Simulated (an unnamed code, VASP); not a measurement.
# SiGe in two plane-wave programs, part 2 of 2

Wanted: the spread between two codes on one cell, functional and k mesh. The cell is taken from a series of runs on this material, whose earlier steps may have relaxed, scaled, displaced or heated it; both programs get it as it stands.

VASP 6.6.1 and the unnamed code.

So far: The structure; VASP: zone-centre phonons, PBE, pair 1.

### Step 3. The unnamed code: zone-centre phonons, PBE, pair 1

Level of this step: the unnamed code beside VASP: Kohn-Sham DFT, plane waves, PBE (unnamed code).

The unnamed code runs on its PAW soft_1 files.

The same cell, functional, mesh and smearing now go to the unnamed code, which takes its cutoff from its data sets.

input.yaml

```yaml
crystal:
  lattice:
    - [3.9018498657, 0.0, 0.0]
    - [-1.9509249329, 3.3791011055, 0.0]
    - [0.0, 0.0, 24.9]
  atoms:
    - { symbol: Si, position: [0.3333333333, 0.6666666667, 0.4136350573] }
    - { symbol: Ge, position: [0.6666666667, 0.3333333333, 0.3895777941] }
  periodic: [true, true, false]
kpoints:
  mp_grid: { grid: [12, 12, 1] }
hamiltonian:
  xc: pbe
  pseudopotentials: { kind: paw, paw: { folder: soft_1 } }
scf:
  occupations: { method: methfessel_paxton, width: 0.2 }
output:
  eigenvalues: true
phonons:
  method: dfpt
```

Run with:

```
> dft run input.yaml --threads 4 --pin off --max-ram 16384MiB --backend cpu --events-out ev --progress --plain --runs-dir out
```

Numbers of over 12 decimals in the logs are rounded to 6 here.

The log of the run:

```text
Engine: dft, x86_64-unknown-linux-gnu
Pseudopotentials: kind: paw
Pseudopotential: Si, paw, valence charge 4, recommended cutoff 420 eV (normal), soft_1/Si.paw
Pseudopotential: Ge, paw, valence charge 14, recommended cutoff 420 eV (normal), soft_1/Ge.paw
Functional definition: PBE
  parameter kappa = 0.804
  parameter beta = 0.066725
  exchange = pbe_x(kappa = kappa, mu = beta*pi^2/3)
  correlation = pbe_c(beta = beta)
Crystal: 2 atoms, lattice volume = 328.300 Å³
Basis set: ecut = 420 eV, 6491 PW (Γ), exchange–correlation on 54×54×360 points (8 copies of the dense FFT grid, shifted against one another)
Bands: 13, of which v1, the nominal top of the filled ones, is band 9 counted from 1 (8 counted from 0)
Symmetry: 6 space group operations
k-points: 43 of 144 (irreducible under 2 space group operations, time reversal used)
Non-local potential: Si, projectors of the file, l = 0: 2, l = 1: 2, l = 2: 1
Non-local potential: Ge, projectors of the file, l = 0: 2, l = 1: 2, l = 2: 3, l = 3: 1
PAW form: soft (Blöchl's): semilocal exchange-correlation on the pseudo side does not see the compensation charge
PAW one-centre angular grid: Si, 110 points (default); XC on 64 Gauss nodes
PAW one-centre angular grid: Ge, 590 points (default); XC on 64 Gauss nodes
Initial density: superposition of atomic densities (neutral atoms: chi_scale 0, normalization atom)
Initial wavefunctions: pseudopotential atomic-orbital guess
Functional: x = pbe(κ = 0.804, μ = 0.219515), c = pbe(β = 0.066725)
SCF iter   1: F=—  HF=-4929.833898 eV  |F-HF|=—  |Δ(HF+E_count)|=         —  Δρ=1.40e-2  dr2=7.36e-1  ethr=3.10e-3  ⟨swp⟩=9.5  Hψ=5015  notcnv=0
preconditioner: auto → LDOS  [metal: Δε(μ)=0.028 eV  Ē_g=8.906 eV  σ=0.200 eV  W_gap=0.12  n_scr=12 (ndim 8)  ℏωp=5.8 eV  f_vac=0.773  D(μ)=0.23/eV (n_scr^D=2)  β→1.0]
SCF iter   2: F=—  HF=-4929.661779 eV  |F-HF|=—  |Δ(HF+E_count)|=   1.72e-1  S|Δr|=    0.00e0  Δρ=4.03e-3  dr2=1.23e-1  ethr=3.10e-3  ⟨swp⟩=3.2  Hψ=1407  notcnv=0
SCF iter   3: F=—  HF=-4929.626473 eV  |F-HF|=—  |Δ(HF+E_count)|=   3.53e-2  S|Δr|=    0.00e0  Δρ=1.47e-3  dr2=3.37e-2  ethr=6.85e-4  ⟨swp⟩=2.9  Hψ=1269  notcnv=0
SCF iter   4: F=—  HF=-4929.621321 eV  |F-HF|=—  |Δ(HF+E_count)|=   5.15e-3  S|Δr|=    0.00e0  Δρ=4.14e-4  dr2=3.06e-3  ethr=1.87e-4  ⟨swp⟩=2.1  Hψ=887  notcnv=0
SCF iter   5: F=—  HF=-4929.620775 eV  |F-HF|=—  |Δ(HF+E_count)|=   5.46e-4  S|Δr|=    0.00e0  Δρ=1.05e-4  dr2=9.38e-5  ethr=1.70e-5  ⟨swp⟩=2.1  Hψ=716  notcnv=0
SCF iter   6: F=—  HF=-4929.620764 eV  |F-HF|=—  |Δ(HF+E_count)|=   1.12e-5  S|Δr|=    0.00e0  Δρ=2.37e-5  dr2=6.36e-6  ethr=5.21e-7  ⟨swp⟩=3.5  Hψ=1141  notcnv=0
SCF iter   7: F=—  HF=-4929.620765 eV  |F-HF|=—  |Δ(HF+E_count)|=   4.90e-7  S|Δr|=    0.00e0  Δρ=9.19e-6  dr2=2.95e-7  ethr=3.53e-8  ⟨swp⟩=2.6  Hψ=1073  notcnv=0
SCF iter   8: F=—  HF=-4929.620769 eV  |F-HF|=—  |Δ(HF+E_count)|=   4.70e-6  S|Δr|=    0.00e0  Δρ=1.87e-6  dr2=1.50e-8  ethr=1.64e-9  ⟨swp⟩=3.1  Hψ=1175  notcnv=0
SCF iter   9: F=—  HF=-4929.620769 eV  |F-HF|=—  |Δ(HF+E_count)|=   1.48e-8  S|Δr|=    0.00e0  Δρ=3.98e-7  dr2=7.12e-10  ethr=8.32e-11  ⟨swp⟩=3.3  Hψ=1164  notcnv=0
SCF iter  10: F=—  HF=-4929.620769 eV  |F-HF|=—  |Δ(HF+E_count)|=   3.50e-9  S|Δr|=    0.00e0  Δρ=8.27e-8  dr2=2.14e-11  ethr=3.96e-12  ⟨swp⟩=3.2  Hψ=1081  notcnv=0
SCF iter  11: F=-4929.620769 eV  HF=-4929.620769 eV  |F-HF|=2.82e-11  |Δ(HF+E_count)|=  5.03e-10  S|Δr|=    0.00e0  Δρ=1.35e-8  dr2=8.58e-13  ethr=1.00e-12  ⟨swp⟩=13.2  Hψ=4240  notcnv=0
SCF 1 converged in 11 iterations: F = -4929.620769 eV  dr2 = 8.58e-13
  greatest PAW one-centre occupation: 0.998 electrons in one spin orbital (limit 2), on the Ge atom at site 1 (counted from 0), in its partial waves of l = 2
DFPT response loops at Γ: preconditioner auto → none (partly filled bands, converged f_vac=0.790); β = 0.50; Broyden in place of MSR1
SCF converged after 11 iterations
Stability not checked: this state was not tested for a lower state beside it, because cold or Methfessel-Paxton smearing, or corrected tetrahedra, fill the levels in a way that the test cannot read (fill_not_monotonic; see scf.lower_state_search)
Free energy (F): -4929.620769 eV
Harris-Foulkes:  -4929.620769 eV  (|F-HF|=2.82e-11)
Internal energy: -4929.619317 eV  (E = F + TS)
E sigma→0 (E₀):  -4929.620406 eV
Entropy (-TS):   -0.001452 eV (-0.726 meV/atom)
Fermi energy:    -4.524711 eV
Step filling:    the computed levels leave a gap of 0.0094 eV = 0.0 smearing widths at the electron count; against every level under it full and every level over it empty, smearing changes F+E_penalty+E_count by -1.432 meV and its σ→0 estimate by -1.069 meV
--- Per-component energies (eV) ---
  E_band       = -364.155062
  E_kinetic    = 131.012777
  E_local      = -14764.675445  (includes V_loc(G=0)·N_el)
  E_nonlocal   = 239.759992
  E_hartree    = 7215.648156
  E_xc         = -126.656548
  E_vxc        = -110.709777  (∫ρ·V_xc dr)
  E_paw        = -2523.495290  (= ΣΔE_a)
  E_vpaw       = -290.838961  (= ΣTr[D̂ρ^β])
  E_aug_tail   = 0.000058  (compensation charges beyond the density's cutoff)
  E_ewald      = 4898.786982
  E_smearing   = -0.001452  (= −TS)
  E_closure    = -0.000000  (closes the sum)
  Σ components = -4929.620769   (vs F -4929.620769, Δ=0.00e0)
--- Band table (eV; the first three rows and the last of 43) ---
  k-point 0: bands = [... 5 lower, -15.8576, -7.8429, -5.2683, -5.2683, -3.1061, -2.1428, -0.9502, -0.9502]
  k-point 1: bands = [... 5 lower, -15.7774, -7.8187, -6.0146, -5.4298, -2.4916, -2.0804, -0.9617, -0.6424]
  k-point 2: bands = [... 5 lower, -15.5388, -8.0308, -6.9244, -5.7986, -2.2646, -1.9885, -0.2639, 0.0959]
  k-point 42: bands = [... 5 lower, -13.8562, -11.2002, -8.1324, -5.6339, -3.4226, 0.1165, 0.3530, 0.7392]
--- Phonons (Γ-DFPT): 4 representative perturbations + reference, on 43 of 144 k-points (Σ response iterations 14) ---
  k mesh reduced under 2 symmetry operations, with k and −k counted as one. Each operation leaves every solved perturbation unchanged. A smaller set is not used because it would not reduce the number of displacements times k-points to solve
  ASR residual: 1.668e-5 → 0.000e0 eV/Å²; symmetrization residual: 7.004e-6 eV/Å²
  ASR residual per site (eV/Å²): 1.53e-5 1.67e-5
  Γ frequencies (cm⁻¹): 0.00 0.00 0.00 200.78 428.04 428.04
  non-analytic LO–TO correction: not included (Born effective charges unavailable; polar crystals: no LO–TO splitting at Γ)
```

Wall time 15 s (4 threads of Intel Xeon 6975P-C (Granite Rapids), shared host); peak memory 1.1 GiB.

### Step 4. Side by side

Known differences besides the potentials themselves: the unnamed code cuts the interaction across the vacuum, VASP repeats the sheet with a dipole correction (LDIPOL); the cutoff is 420 eV in the unnamed code and 500 eV in VASP. Total energies have different zeros and are not compared.

Both answers:

| quantity | unnamed code | VASP | difference |
| --- | --- | --- | --- |
| frequency 1 of the sorted lists (cm⁻¹) | 0.0 | -68.7 | +68.7 |

That frequency is where the two lists differ most. Here are all the zone-centre modes by rising frequency (cm⁻¹; imaginary ones negative). Three are rigid translations and should lie at zero:

```csv
program,modes
unnamed code,"0.0, 0.0, 0.0, 200.8, 428.0, 428.0"
VASP,"-68.7, 0.0, 0.0, 220.7, 434.8, 434.8"
```

Not compared: the zone-centre modes one by one (VASP has an acoustic mode far from zero). Where the cell holds vacuum, a pressure given here is an average over it and none of the material.

### Step 5. The unnamed code: zone-centre phonons, PBE, pair 2

Second derivatives magnify differences that forces hide, and they need a tight electronic threshold.

The cell is taken from a series of runs on this material, whose earlier steps may have relaxed, scaled, displaced or heated it; both programs get it as it stands.

input.yaml, the sections that differ from step 3:

```yaml
crystal:
  lattice:
    - [3.8624372408, 0.0, 0.0]
    - [-1.9312186204, 3.4132334399, 0.0]
    - [0.0, 0.0, 24.9]
  atoms:
    - { symbol: Si, position: [0.3342913756, 0.6685827512, 0.413640921] }
    - { symbol: Ge, position: [0.6657086244, 0.3314172488, 0.3895719304] }
  periodic: [true, true, false]
# kpoints, hamiltonian, scf, output, phonons: as in step 3
```

The log of the run:

```text
zone centre: on kpoints.mp_grid the ground state, and the responses unless they are solved on pairs of k-points, stand on 43 of the mesh's 144 k-points, reduced under 2 symmetry operations, with k and −k counted as one. Each operation leaves every solved displacement unchanged or reverses it
[...]
Crystal: 2 atoms, lattice volume = 328.267 Å³
[...]
k-point 1: bands = [... 5 lower, -15.7784, -7.8251, -6.0982, -5.3287, -2.4496, -2.0774, -1.0359, -0.5910]
  k-point 2: bands = [... 5 lower, -15.5448, -8.0800, -6.9637, -5.6855, -2.1546, -1.9672, -0.3762, 0.0874]
  k-point 42: bands = [... 5 lower, -13.8165, -11.2132, -8.1505, -5.6054, -3.4268, 0.0466, 0.2417, 0.6052]
[...]
ASR residual: 2.032e-5 → 0.000e0 eV/Å²; symmetrization residual: 3.035e-6 eV/Å²
  ASR residual per site (eV/Å²): 2.03e-5 5.18e-6
  Γ frequencies (cm⁻¹): 0.00 0.00 0.00 200.91 426.30 429.76
[...]
[key lines of the parts left out:]
SCF converged after 11 iterations
Free energy (F): -4929.617161 eV
Fermi energy:    -4.524061 eV
```

The job ended after 18 s (4 threads of Intel Xeon 6975P-C (Granite Rapids), shared host; peak memory 1.1 GiB).

### Step 6. VASP: zone-centre phonons, PBE, pair 2

The same cell, functional, mesh and smearing now go to VASP, with its own data sets.

INCAR

```
SYSTEM = SiGe
PREC = Accurate
ENCUT = 500
EDIFF = 1E-08
NELM = 120
ISMEAR = 1
SIGMA = 0.2
LREAL = .FALSE.
ALGO = Normal
GGA = PE
NBANDS = 15
LORBIT = 11
LWAVE = .FALSE.
LCHARG = .FALSE.
ISIF = 2
LDIPOL = .TRUE.
IDIPOL = 3
DIPOL = 0.5 0.5 0.402
LVHAR = .TRUE.
IBRION = 8
LASPH = .TRUE.
GGA_COMPAT = .FALSE.
NELMDL = -8
KPAR = 2
```

POSCAR

```
SiGe
1.0
    3.8624372408      0.0000000000      0.0000000000
   -1.9312186204      3.4132334399      0.0000000000
    0.0000000000      0.0000000000     24.9000000000
Si Ge
1 1
Direct
    0.3342913756      0.6685827512      0.4136409210
    0.6657086244      0.3314172488      0.3895719304
```

KPOINTS

```
Automatic mesh
0
Gamma
12 12 1
0 0 0
```

PAW data sets: Si and Ge_d (PBE family, release 64).

Run with:

```
> mpirun -np 2 vasp_std
```

The log of the run:

```text
[... set-up lines as in an earlier step ...]
 entering main loop
       N       E                     dE             d eps       ncg     rms          rms(c)
DAV:   1     0.856942519390E+02    0.85694E+02   -0.78295E+03  1522   0.956E+02
DAV:   2    -0.530608191841E+00   -0.86225E+02   -0.83437E+02  1601   0.200E+02
DAV:   3    -0.860238259484E+01   -0.80718E+01   -0.80514E+01  1664   0.750E+01
DAV:   4    -0.898393289818E+01   -0.38155E+00   -0.38132E+00  1832   0.201E+01
[...]
DAV:  26    -0.875887968756E+01   -0.19211E-07   -0.13607E-10  1422   0.155E-04    0.422E-05
DAV:  27    -0.875887970158E+01   -0.14023E-07   -0.98913E-11  1128   0.893E-05    0.105E-05
DAV:  28    -0.875887970655E+01   -0.49681E-08    0.87435E-11  1205   0.524E-05
   1 F= -.87588797E+01 E0= -.87584232E+01  d E =-.136948E-02
 Linear response reoptimize wavefunctions to high precision
DAV:   1    -0.875887970715E+01   -0.59754E-09    0.12316E-10  1142   0.314E-05
DAV:   2    -0.875887970713E+01    0.17280E-10    0.13386E-10  1352   0.200E-05
 Linear response DOF=           6
 Linear response progress:
[...]
RMM:  11    -0.194973598702E+00   -0.95004E-07    0.45373E-09  2970   0.307E-04    0.977E-06
RMM:  12    -0.194973644783E+00   -0.46081E-07    0.43420E-09  2832   0.942E-05    0.548E-06
RMM:  13    -0.194973639709E+00    0.50743E-08    0.50262E-09  2731   0.555E-05    0.329E-06
 first order change of Fermi-energy   0.41047E-03
 force on displaced ion       2 direction 2 :   0.000 -13.461  -0.108
 Linear response progress:
  Degree of freedom:   6/  6
       N       E                     dE             d eps       ncg     rms          rms(c)
RMM:   1    -0.198525258542E+00   -0.19853E+00    0.95628E+00  1510   0.650E+01
RMM:   2    -0.207146294992E+00   -0.86210E-02   -0.14985E-02  2660   0.925E-01    0.264E-01
RMM:   3    -0.198307737985E+00    0.88386E-02   -0.11550E-02  2380   0.661E-01    0.791E-02
RMM:   4    -0.197993969141E+00    0.31377E-03   -0.86735E-04  2450   0.317E-01    0.477E-02
[...]
RMM:  21    -0.198541591370E+00   -0.31966E-07    0.43561E-09  2796   0.213E-05    0.567E-07
RMM:  22    -0.198541604545E+00   -0.13175E-07    0.99785E-10  2595   0.153E-05    0.402E-07
RMM:  23    -0.198541606566E+00   -0.20206E-08    0.10910E-09  2671   0.124E-05    0.156E-07
 first order change of Fermi-energy   0.42725E+00
 force on displaced ion       2 direction 3 :  -0.000  -0.096  -6.889
 Linear response finished
```

OUTCAR, selected parts (step 6):

```text
  Total        0.9856225      0.2799143     -0.0213667      0.0000000     -0.0008906      0.0000000
  in kB        4.8105464      1.3661833     -0.1042850      0.0000000     -0.0043466      0.0000000
  external PRESSURE =       2.0241482 kB  Pullay stress =       0.0000000 kB

 POSITION                                       TOTAL-FORCE (eV/Angst)
 -----------------------------------------------------------------------------------
      0.00000      2.28203     10.29966         0.000000     -0.001967     -0.008119
      1.93122      1.13120      9.70034         0.000000      0.001967      0.008119
 -----------------------------------------------------------------------------------
    total drift:                               -0.000071      0.000238      0.001098

[... 2 further parts left out ...]
```

The gap is read on the k-mesh alone, so it is an upper bound where the band edges lie off the mesh. The gap is under twice the smearing width, so the edge states are partly filled and the run can't tell a small gap from a semimetal. Methfessel-Paxton smearing is not meant for a cell with a gap.

### Step 7. Comparison

Both answers:

```
                              quantity  unnamed  VASP  difference
frequency 1 of the sorted lists (cm⁻¹)     0.0  -68.4       +68.4
```

That frequency is where the two lists differ most. Here are all the zone-centre modes by rising frequency (cm⁻¹; imaginary ones negative). Three are rigid translations and should lie at zero:

| program | modes |
| --- | --- |
| unnamed code | 0.0, 0.0, 0.0, 200.9, 426.3, 429.8 |
| VASP | -68.4, -0.2, 0.0, 220.5, 425.2, 429.6 |

Not compared: the zone-centre modes one by one (VASP has an acoustic mode far from zero). Where the cell holds vacuum, a pressure given here is an average over it and none of the material.

### Step 8. What came out

```
difference in frequency 1 of the sorted lists (zone-centre phonons, PBE, pair 1) : 69 cm⁻¹
difference in frequency 1 of the sorted lists (zone-centre phonons, PBE, pair 2) : 68 cm⁻¹
```

**Reading.** The difference in frequency 1 of the sorted lists is 69 cm⁻¹ (zone-centre phonons, PBE, pair 1). What causes the difference of the zone-centre phonons, PBE, pair 1 pair stays open here. What causes the difference of the zone-centre phonons, PBE, pair 2 pair stays open here. How closely two codes agree says nothing of how well the functional describes the real material.

### Going back: the dipole correction in a response run

The input of VASP's phonon run in step 6 combines linear response (IBRION = 8) with the dipole correction (LDIPOL). VASP doesn't warn of that, but in this version the combination can spoil the modes that move atoms along the normal. The modes show it: a free slab can be moved in any direction at no cost, so three of them must be zero, yet only two lie within 10 cm⁻¹ of zero.

The rerun leaves the dipole correction out. Changes to INCAR:

```diff
-LDIPOL = .TRUE.
-IDIPOL = 3
-DIPOL = 0.5 0.5 0.402
-LVHAR = .TRUE.
-KPAR = 2
+KPAR = 8
```

KPAR shares the k points among the ranks. Before and after:

| run | LDIPOL |
| --- | --- |
| first run | on |
| rerun | off |
| finite displacements | on |

The modes in cm⁻¹, with imaginary ones negative and each column sorted, so that a row need not be the same vibration throughout:

| no. | first run | rerun | finite displacements | unnamed code, unchanged |
| --- | --- | --- | --- | --- |
| 1 | -68.4 | -1.2 | -0.8 | 0.0 |
| 2 | -0.2 | -0.2 | -0.1 | 0.0 |
| 3 | 0.0 | 0.0 | 0.0 | 0.0 |
| 4 | 220.5 | 200.2 | 200.4 | 200.9 |
| 5 | 425.2 | 425.2 | 425.2 | 426.3 |
| 6 | 429.6 | 429.6 | 428.6 | 429.8 |

Finite displacements (IBRION = 6) are an independent check, and do work with the dipole correction. Row by row, the rerun and that check differ by at most 1.0 cm⁻¹. The first run was on 2 MPI ranks of Intel Xeon Platinum 8375C at 2.90GHz (Ice Lake), shared host. The new runs used another build of VASP 6.6.1, on 8 MPI ranks of AMD EPYC (Zen 4) in a virtual machine, shared host.

The same test was made on these other runs of the study (modes are numbered from the lowest):

| run | quantity | first | rerun |
| --- | --- | --- | --- |
| PBE phonon run, first cell vector 3.902 Å | mode 1 (cm⁻¹) | -68.7 | -0.8 |
|  | mode 4 (cm⁻¹) | 220.7 | 200.3 |

Row by row, the first run and the rerun differ most at no. 1 (-68.4 against -1.2 cm⁻¹) and no. 4 (220.5 against 200.2 cm⁻¹). Row by row, the rerun and the unnamed code differ by at most 1.2 cm⁻¹. The new values replace the first ones. Whatever else rests on the first run is still printed as it gave it, and may be off too.

[Lines on the potential files, build, host, timing and source positions are cut from VASP's logs without a mark.]

[Logs are printed without paths, hosts, clocks, repeated set-up lines and the standing remarks that a program may print on its own settings, such as how far it seeks lower states.]

[Hosts, paths, dates, database ids (printed as entryN), source tags and the programs' standing remarks are cut or masked in the printed files.]

[VASP runs that did not converge can be left out without a line of their own.]
